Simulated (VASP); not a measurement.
Write the native input for VASP 6.6.1 that does the following.

```
Task                   : single point
Functional             : PBE
Potentials or basis    : VASP PAW PBE potentials, release 64 (Gd, Ru_pv)
Cutoff                 : 520 eV
k mesh                 : 12 × 12 × 16
Occupations            : gaussian, width 0.1 eV
Spin                   : collinear spin, ferrimagnetic start
Starting moments       : [7.86, 7.86, 7.86, -0.96] μB
Dipole correction      : no
Further INCAR settings : ALGO = Normal; EDIFF = 1e-07; NBANDS = 46
```

The structure of Gd3Ru lies in POSCAR:

```
Gd3Ru
1.0
    6.1506292322      0.0000000000      0.0000000000
   -3.0753146161      5.3266011643      0.0000000000
    0.0000000000      0.0000000000      3.0381970719
Gd Ru
3 1
Direct
    0.5000000000      0.0000000000      0.0000000000
    0.0000000000      0.5000000000      0.0000000000
    0.5000000000      0.5000000000      0.0000000000
    0.0000000000      0.0000000000      0.5000000000
```

The cell was generated, and may not be a known phase.

These files were run (other wordings do the same):

INCAR

```
SYSTEM = Gd3Ru
PREC = Accurate ; ENCUT = 520
EDIFF = 1E-7 ; ISMEAR = 0
SIGMA = 0.1 ; LREAL = .FALSE.
LASPH = .TRUE. ; NELM = 150
ALGO = Normal ; ISIF = 2
LWAVE = .FALSE. ; LCHARG = .FALSE.
ISPIN = 2 ; MAGMOM = 7.86 7.86 7.86 -0.96
LORBIT = 11 ; LMAXMIX = 6
GGA = PE ; NBANDS = 46
KPAR = 4
```

KPOINTS

```
regular mesh
0
G
  12 12 16
  0 0 0
```

Potentials or basis: VASP PAW PBE potentials, release 64 (Gd, Ru_pv).

Command:

```sh
$ cat potpaw_PBE.64/Gd/POTCAR potpaw_PBE.64/Ru_pv/POTCAR > POTCAR
$ mpirun -np 4 vasp_std > vasp.out
```

It gave:

- Pressure: 0.1 GPa
- Net moment: 21.68 μB per cell
- Site moments: Gd +6.98; Ru -0.83 μB
- Valence electrons inside the program's atomic spheres: Gd 15.34; Ru 12.30

Caveat: the highest band isn't always empty, so the run may have too few bands.

It took 47 min on 4 MPI ranks on AMD EPYC 9R45 96-Core Processor (Zen 5), on a shared host, peak memory 1.1 GiB a rank.

A second look at the settings:

There is a warning in the output of the VASP run above:

```
Your highest band is occupied at some k-points! Unless you are
performing a calculation for an insulator or semiconductor, without
unoccupied bands, you have included TOO FEW BANDS!! Please increase
the parameter NBANDS in file INCAR to ensure that the highest band
is unoccupied at all k-points. It is always recommended to include
a few unoccupied bands to accelerate the convergence of
molecular-dynamics runs (even for insulators or semiconductors),
since the presence of unoccupied bands improves wavefunction
prediction and helps to suppress 'band-crossings'.
```

With 46 bands the highest one wasn't always empty. A run without an empty band can't tell whether further states should be occupied, and if they should, its results are off.

So the calculation was run again with this line in the INCAR, and nothing else changed:

```
NBANDS = 65
```

The warning no longer appears.

|  | first run | second run |
| --- | --- | --- |
| size of the cell's net moment (μB) | 21.68 | 21.69 |

Here the values hardly move, which could only be known by checking.

Both runs used VASP 6.6.1, the later one in a build with local bug fixes. The second took 51 min on one core of an Intel Xeon 6975P-C, on a shared host.
